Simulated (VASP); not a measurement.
# A VASP study of HfN2 (PBEsol): structure first, properties next, part 3 of 6

Wanted: the relaxed cell of HfN2 and its properties. The cell is invented: it takes the structure of a Materials Project entry for WN2 (space group 187 there), with some of its atoms replaced by other elements, volume scaled by an estimate. It may not be a known or stable phase.

VASP 6.6.1, plane waves and PAW; the level of theory is named at each step.

So far. Step 3 (Second relaxation): It ends with a largest force of 0.001 eV/Å and a pressure of -0.02 GPa. Step 4 (Single point with fields (PBEsol)): In this run the pressure is 0.01 GPa, small enough to go on.

## Step 5: Band structure (PBEsol)

Level of this step: PBEsol; plane waves and PAW (Hf_pv, N); invented cell (VASP).

Levels along the symmetry lines show where the bands peak and cross; KPOINTS_OPT computes them in the converged potential.

INCAR reads:

```
SYSTEM = HfN2
PREC = Accurate
ENCUT = 520
EDIFF = 1E-06
NELM = 100
ISMEAR = 0
SIGMA = 0.05
LREAL = .FALSE.
ALGO = Normal
GGA = PS
LORBIT = 11
LWAVE = .FALSE.
LCHARG = .FALSE.
```

POSCAR reads:

```
HfN2
1.0
    3.2267951798     -0.0000001142      0.0000000000
   -1.6133982797      2.7944862001      0.0000000000
    0.0000000000      0.0000000000      3.7742408865
Hf N
1 2
Direct
    0.6666666700      0.3333333300      0.5000000000
    0.0000000000      0.0000000000      0.8118065567
    0.0000000000      0.0000000000      0.1881934433
```

KPOINTS reads:

```
Automatic mesh
0
Gamma
8 8 6
0 0 0
```

KPOINTS_OPT reads:

```
Line mode
16
Line-mode
Reciprocal
  0.00000000   0.00000000   0.00000000 GAMMA
  0.50000000   0.00000000   0.00000000 M

  0.50000000   0.00000000   0.00000000 M
  0.33333333   0.33333333   0.00000000 K

  0.33333333   0.33333333   0.00000000 K
  0.00000000   0.00000000   0.00000000 GAMMA

  0.00000000   0.00000000   0.00000000 GAMMA
  0.00000000   0.00000000   0.50000000 A

  0.00000000   0.00000000   0.50000000 A
  0.50000000   0.00000000   0.50000000 L

  0.50000000   0.00000000   0.50000000 L
  0.33333333   0.33333333   0.50000000 H

  0.33333333   0.33333333   0.50000000 H
  0.00000000   0.00000000   0.50000000 A

  0.50000000   0.00000000   0.50000000 L
  0.50000000   0.00000000   0.00000000 M

  0.33333333   0.33333333   0.00000000 K
  0.33333333   0.33333333   0.50000000 H
```

PAW data sets: Hf_pv and N (PBE family, release 64).

On the command line:

```console
$ mpirun -np 1 vasp_std
```

The log of the run:

```text
[... set-up lines as in an earlier step ...]
 entering main loop
       N       E                     dE             d eps       ncg     rms          rms(c)
[... 13 cycles as in an earlier step ...]
   1 F= -.30268616E+02 E0= -.30268168E+02  d E =-.895626E-03
 Start KPOINTS_OPT (optional k-point list driver)
k-point batch [1-40\144]
       N       E                     dE             ncg
DAV:   1    -0.318069846421E+04   -0.26244E+05     1120
DAV:   2    -0.666660749240E+04   -0.34859E+04     1424
DAV:   3    -0.679472360612E+04   -0.12812E+03     1528
DAV:   4    -0.679583189730E+04   -0.11083E+01     1306
DAV:   5    -0.679584791284E+04   -0.16016E-01     1558
DAV:   6    -0.679584831419E+04   -0.40136E-03     1306
DAV:   7    -0.679584832701E+04   -0.12817E-04     1542
DAV:   8    -0.679584832742E+04   -0.40830E-06      932
[...]
k-point batch [121-144\144]
       N       E                     dE             ncg
DAV:   1     0.862454272186E+04   -0.21781E+05      672
DAV:   2     0.653848773482E+04   -0.20861E+04      846
DAV:   3     0.646300142125E+04   -0.75486E+02      942
DAV:   4     0.646241500573E+04   -0.58642E+00      812
DAV:   5     0.646240506925E+04   -0.99365E-02      948
DAV:   6     0.646240480112E+04   -0.26813E-03      816
DAV:   7     0.646240479194E+04   -0.91879E-05      938
DAV:   8     0.646240479161E+04   -0.32704E-06      638
```

The job ended after 41 s (1 MPI rank of Intel Xeon Platinum 8488C (Sapphire Rapids), shared host; peak memory 0.17 GiB).

OUTCAR, selected parts (step 5):

```text
   NELECT =      20.0000    total number of electrons

 E-fermi :   5.7975

[... 20 parts as in an earlier step ...]

[... 2 further parts left out ...]
```

Spin-orbit coupling is off here; with elements this heavy it splits and shifts levels by tenths of an eV or more.

The electronic bands at the labelled points (eV, zero at the Fermi level; # counts the bands kept):

| point | #2 | #3 | #4 | #5 | #6 | #7 |
| --- | --- | --- | --- | --- | --- | --- |
| Γ | -5.16 | -5.16 | -0.46 | -0.46 | 0.50 | 3.31 |
| 0.47 of the way | -6.40 | -4.80 | -1.13 | -0.60 | 0.25 | 3.20 |
| M | -6.98 | -4.43 | -1.77 | -0.99 | -0.07 | 4.25 |
| 0.47 of the way | -6.95 | -4.95 | -2.68 | 0.05 | 0.22 | 3.41 |
| K | -6.71 | -5.74 | -3.21 | 0.70 | 0.85 | 2.33 |
| 0.47 of the way | -6.76 | -4.83 | -1.94 | -0.11 | 0.07 | 3.45 |
| Γ | -5.16 | -5.16 | -0.46 | -0.46 | 0.50 | 3.31 |
| 0.47 of the way | -4.88 | -4.88 | -1.44 | -1.44 | 1.02 | 3.19 |
| A | -4.34 | -3.59 | -2.55 | -2.55 | 0.57 | 4.36 |
| 0.47 of the way | -4.88 | -3.93 | -3.43 | -1.61 | 1.51 | 4.21 |
| L | -5.42 | -4.24 | -3.40 | -0.20 | 1.54 | 4.96 |
| 0.47 of the way | -5.22 | -4.34 | -3.05 | -0.59 | 1.75 | 4.36 |
| H | -4.89 | -4.64 | -2.06 | -1.61 | 1.92 | 4.31 |
| 0.47 of the way | -5.15 | -4.01 | -3.50 | -1.16 | 1.96 | 4.05 |
| A | -4.34 | -3.59 | -2.55 | -2.55 | 0.57 | 4.36 |
| jump to L | -5.42 | -4.24 | -3.40 | -0.20 | 1.54 | 4.96 |
| 0.47 of the way | -6.14 | -5.06 | -2.07 | -0.85 | 0.68 | 4.79 |
| M | -6.98 | -4.43 | -1.77 | -0.99 | -0.07 | 4.25 |
| jump to K | -6.71 | -5.74 | -3.21 | 0.70 | 0.85 | 2.33 |
| 0.53 of the way | -5.93 | -5.91 | -2.19 | -0.68 | 1.34 | 3.23 |
| H | -4.89 | -4.64 | -2.06 | -1.61 | 1.92 | 4.31 |

Of the projections kept (Hf, N), the largest for each band there; the rest of the weight can lie on other orbitals:

| point | #2 | #3 | #4 | #5 | #6 | #7 |
| --- | --- | --- | --- | --- | --- | --- |
| Γ | N 0.70 | N 0.70 | N 0.64 | N 0.64 | Hf 0.84 | Hf 0.51 |
| M | N 0.69 | N 0.83 | N 0.54 | N 0.66 | Hf 0.93 | Hf 0.79 |
| K | N 0.72 | N 0.73 | Hf 0.52 | N 0.78 | Hf 0.87 | Hf 0.89 |
| Γ | N 0.70 | N 0.70 | N 0.64 | N 0.64 | Hf 0.84 | Hf 0.51 |
| A | N 0.84 | N 0.90 | Hf 0.55 | Hf 0.55 | Hf 0.76 | Hf 0.92 |
| L | N 0.73 | N 0.85 | Hf 0.53 | N 0.69 | Hf 0.75 | Hf 0.70 |

The electronic bands as a text plot (rows in eV, shown from -8.0 to 2.3 only):

```
    2.1 |           *                        *****
    1.7 |                            ********     *   *        **
    1.3 |                       *   *              *   *     **
    0.8 | *         *      *  ** * *                *   *   *
    0.4 |* **     ** **  ** **    *                  *   *  *
    0.0 |    *****     **                *            *   ** *
   -0.5 |****    *       *****         ** **           *
   -0.9 |  * ****         **  *             *  **       *  *  *
   -1.3 |   **           *     *      *       *  **      **    *
   -1.8 |     ***       *            *       *     *     ***   **
   -2.2 |        *              *   *        **     *   *     * *
   -2.6 |         *   **         ***        *        * *     *
   -3.0 |          ***              *      *   *    *       *
   -3.5 |                         ** ******     *******
   -3.9 |                        *  ***          ***
   -4.3 |     ***                ***   ******  **   ***    *
   -4.8 |  ***   *     ***     **   **       **    **    **     *
   -5.2 |**       *   *   *****      **** ***  *****  ***      *
   -5.6 | *        ***     *          *  *        *     *   *
   -6.1 |  *              *    *       *         *           **
   -6.5 |   *            *              ****    *     ****  ***
   -6.9 |    ************                   ****         *** * **
   -7.4 |                                                   *
   -7.8 |         ******      *                           *
         Γ      M   K       Γ     A      L   H       A|L  M|K   H
```

There is no gap at this level.

## Step 6: Density of states (PBEsol)

A density of states needs more k-points than a total energy; ISMEAR = -5 takes tetrahedra, and LORBIT projects the states on the PAW spheres. The mesh is finer than in the run before.

Changes to INCAR since step 5:

```diff
@@ -5,3 +5,3 @@
 NELM = 100
-ISMEAR = 0
+ISMEAR = -5
 SIGMA = 0.05
@@ -13 +13,2 @@
 LCHARG = .FALSE.
+NEDOS = 2001
```

POSCAR is that of step 5.

KPOINTS reads:

```
Automatic mesh
0
Gamma
12 12 9
0 0 0
```

On the command line:

```console
$ mpirun -np 1 vasp_std
```

The log of the run:

```text
[... set-up lines as in an earlier step ...]
 entering main loop
       N       E                     dE             d eps       ncg     rms          rms(c)
DAV:   1     0.649825276134E+02    0.64983E+02   -0.11347E+04  2660   0.139E+03
DAV:   2    -0.303715906658E+02   -0.95354E+02   -0.93510E+02  3312   0.294E+02
DAV:   3    -0.341534839058E+02   -0.37819E+01   -0.37746E+01  3632   0.530E+01
DAV:   4    -0.341820166388E+02   -0.28533E-01   -0.28527E-01  3184   0.496E+00
DAV:   5    -0.341824055570E+02   -0.38892E-03   -0.38888E-03  3644   0.522E-01    0.556E+01
DAV:   6    -0.305137795555E+02    0.36686E+01   -0.22998E+01  3212   0.273E+01    0.463E+01
DAV:   7    -0.303314601467E+02    0.18232E+00   -0.23412E+00  3176   0.995E+00    0.260E+01
DAV:   8    -0.303014926927E+02    0.29967E-01   -0.70569E-01  3500   0.515E+00    0.399E+00
DAV:   9    -0.302730068686E+02    0.28486E-01   -0.17346E-01  3200   0.245E+00    0.151E+00
DAV:  10    -0.302723014316E+02    0.70544E-03   -0.94485E-03  3446   0.687E-01    0.138E-01
DAV:  11    -0.302723843239E+02   -0.82892E-04   -0.52112E-04  3278   0.185E-01    0.147E-01
DAV:  12    -0.302723810931E+02    0.32308E-05   -0.19492E-05  3236   0.399E-02    0.254E-02
DAV:  13    -0.302723936074E+02   -0.12514E-04   -0.23849E-06  2652   0.993E-03    0.637E-03
DAV:  14    -0.302723983374E+02   -0.47300E-05   -0.71663E-07  1672   0.593E-03    0.415E-03
DAV:  15    -0.302723985274E+02   -0.19000E-06   -0.82665E-08  1402   0.248E-03
   1 F= -.30272399E+02 E0= -.30272399E+02  d E =0.000000E+00
 -----------------------------------------------------------------------------
|                                                                             |
|           W    W    AA    RRRRR   N    N  II  N    N   GGGG   !!!           |
|           W    W   A  A   R    R  NN   N  II  NN   N  G    G  !!!           |
|           W    W  A    A  R    R  N N  N  II  N N  N  G       !!!           |
|           W WW W  AAAAAA  RRRRR   N  N N  II  N  N N  G  GGG   !            |
|           WW  WW  A    A  R   R   N   NN  II  N   NN  G    G                |
|           W    W  A    A  R    R  N    N  II  N    N   GGGG   !!!           |
|                                                                             |
|     Tetrahedron method does not include variations of the Fermi             |
|     occupations, so forces and stress will be inaccurate. We suggest        |
|     using a different smearing scheme ISMEAR = 1 or 2 for metals in         |
|     relaxations.                                                            |
|                                                                             |
 -----------------------------------------------------------------------------
```

Run time: 33 s. Hardware: 1 MPI rank; peak memory 0.18 GiB.

From OUTCAR (step 6):

```text
   k-points           NKPTS =     95   k-points in BZ     NKDIM =     95   number of bands    NBANDS=     14

   NELECT =      20.0000    total number of electrons

 E-fermi :   5.8908

 k-point     1 :       0.0000    0.0000    0.0000
  band No.  band energies     occupation
    ...
      6      -3.3208      2.00000
      7       0.6344      2.00000
      8       0.6344      2.00000
      9       5.3303      2.00000
     10       5.3303      2.00000
     11       6.2917      0.00000
     12       9.1098      0.00000
     13       9.7740      0.00000
     14       9.7740      0.00000

  Total        0.0228945      0.0228945     -0.1403441     -0.0000000     -0.0000000      0.0000000
  in kB        1.0778013      1.0778009     -6.6069633     -0.0000003     -0.0000000      0.0000000
  external PRESSURE =      -1.4837870 kB  Pullay stress =       0.0000000 kB

 POSITION                                       TOTAL-FORCE (eV/Angst)
 -----------------------------------------------------------------------------------
      1.61340      0.93150      1.88712         0.000000      0.000000      0.000000
      0.00000      0.00000      3.06395        -0.000000     -0.000000      0.057864
      0.00000      0.00000      0.71029        -0.000000      0.000000     -0.057864
 -----------------------------------------------------------------------------------
    total drift:                               -0.000027      0.000016      0.000000

  FREE ENERGIE OF THE ION-ELECTRON SYSTEM (eV)
  ---------------------------------------------------
  free  energy   TOTEN  =       -30.2723985274 eV

  energy  without entropy=      -30.2723985274  energy(sigma->0) =      -30.27239853

[... 6 parts as in an earlier step ...]

[... 10 further parts left out ...]
```

With tetrahedra the forces and stress of a metal are not exact derivatives of the energy.

Numbers from this step:

```yaml
scf_cycles: 15
irreducible_k_points: 95
fermi_energy: 5.891 eV
pressure: -0.1484 GPa
dos_at_the_fermi_level: 0.8259 states/eV/cell
```

The density of states has structure finer than the step of the table below, so its rows give means over 1 eV, whole bins alone (the curve runs from -12.0 to 3.86 eV). Peaks (eV: height): total -7.0: 2.81, -6.7: 2.95, -5.4: 3.35, -5.0: 4.69; N p -6.7: 1.28, -5.4: 1.73, -5.0: 2.52, -0.9: 1.33; Hf d -5.4: 0.397, -5.0: 0.521, -1.0: 0.443, 1.0: 0.769; Hf p -7.0: 0.206, -5.0: 0.206, -2.4: 0.206, -0.9: 0.294; N s -10.9: 0.633.

States under -12.0 eV and over 3.9 eV are left out. Table of density of states by energy, zero at the Fermi level; means over each step; values in states/eV/cell:

| energy (eV) | total | N p | Hf d | Hf p | N s |
| --- | --- | --- | --- | --- | --- |
| -11 | 0.700 | 0.0646 | 0.0644 | 0.0282 | 0.379 |
| -10 | 0.0409 | 0.00370 | 0.00162 | 0.00287 | 0.0232 |
| -9 | 0.0333 | 0.0164 | 0.00237 | 9.5e-4 | 0.00178 |
| -8 | 0.489 | 0.243 | 0.0469 | 0.0220 | 0.0231 |
| -7 | 1.57 | 0.688 | 0.148 | 0.0872 | 0.0396 |
| -6 | 1.28 | 0.613 | 0.152 | 0.0536 | 0.0342 |
| -5 | 2.41 | 1.29 | 0.263 | 0.0994 | 0.0339 |
| -4 | 0.217 | 0.132 | 0.0149 | 0.0122 | 0.00844 |
| -3 | 0.888 | 0.311 | 0.175 | 0.0822 | 0.00479 |
| -2 | 1.21 | 0.478 | 0.306 | 0.0923 | 0.00342 |
| -1 | 1.66 | 0.789 | 0.320 | 0.152 | 0.00594 |
| 0 | 0.714 | 0.164 | 0.274 | 0.0608 | 0.00382 |
| 1 | 1.15 | 0.134 | 0.616 | 0.0397 | 0.0275 |
| 2 | 0.359 | 0.0502 | 0.200 | 0.0118 | 0.00912 |
| 3 | 0.464 | 0.0778 | 0.190 | 0.0184 | 0.0121 |

Force by atom:

| atom | x (eV/Å) | y (eV/Å) | z (eV/Å) | size |
| --- | --- | --- | --- | --- |
| Hf1 | 0.0000 | 0.0000 | 0.0000 | 0.0000 |
| N2 | 0.0000 | 0.0000 | 0.0579 | 0.0579 |
| N3 | 0.0000 | 0.0000 | -0.0579 | 0.0579 |

The finer mesh and the other smearing move the Fermi level by +0.09 eV from the 8×8×6 run, one measure of the sampling error in the zero of the bands above. Of the states within 0.3 eV of the Fermi level, the largest shares in the PAW spheres are Hf d 40 %, N p 20 % and Hf p 9 %. The rest lies in smaller channels or between the spheres.

## Correction: LASPH was left off

The input of the density-of-states run in step 6 doesn't set LASPH, which is off by default. Inside the PAW spheres, exchange and correlation then miss part of what the density's non-spherical shape contributes. That usually matters most for d and f shells, such as those of Hf, and VASP doesn't warn of it.

The rerun turns LASPH on. Its thresholds are tighter too, and the first input is also run with tightened thresholds, to tell their effect from the setting's. Changes to INCAR:

```diff
-EDIFF = 1E-06
+EDIFF = 1E-08
-NELM = 100
+NELM = 300
+KPAR = 2
+LASPH = .TRUE.
```

KPAR shares the k points among the ranks. Started by `mpirun -np 2 vasp_std`, it ends with:

```text
DAV:  19    -0.302807089062E+02    0.63849E-07   -0.47098E-11  1396   0.490E-05    0.472E-05
DAV:  20    -0.302807089344E+02   -0.28266E-07   -0.12824E-11  1384   0.285E-05    0.640E-06
DAV:  21    -0.302807089371E+02   -0.26766E-08   -0.30176E-12  1366   0.107E-05
   1 F= -.30280709E+02 E0= -.30280709E+02  d E =0.000000E+00
```

Before and after:

| run | LASPH | pressure (GPa) | largest force (eV/Å) | wall time |
| --- | --- | --- | --- | --- |
| first run | off | -0.15 | 0.058 | 33 s |
| tighter thresholds | off | -0.15 | 0.058 | 28 s |
| rerun | on | -0.14 | 0.030 | 39 s |

The first run was on 1 MPI rank of Intel Xeon Platinum 8488C (Sapphire Rapids), shared host. The new runs used another build of VASP 6.6.1, on 2 MPI ranks of AMD EPYC (Zen 4) in a virtual machine, shared host.

The largest force goes from 0.058 to 0.030 eV/Å. Single force components change by up to 0.027 eV/Å. These values supersede the first ones. Other numbers and conclusions above still rest on the first settings, and may be off too.

[end of part 3 of 6]

[Lines on the potential files, build, host, timing and source positions are cut from VASP's logs without a mark.]

[Logs are printed without paths, hosts, clocks, repeated set-up lines and the standing remarks that a program may print on its own settings, such as how far it seeks lower states.]

[Hosts, paths, dates, database ids (printed as entryN), source tags and the programs' standing remarks are cut or masked in the printed files.]

[In band tables of VASP the shares of atoms and orbitals are scaled to a sum of 1 inside the atoms' spheres.]
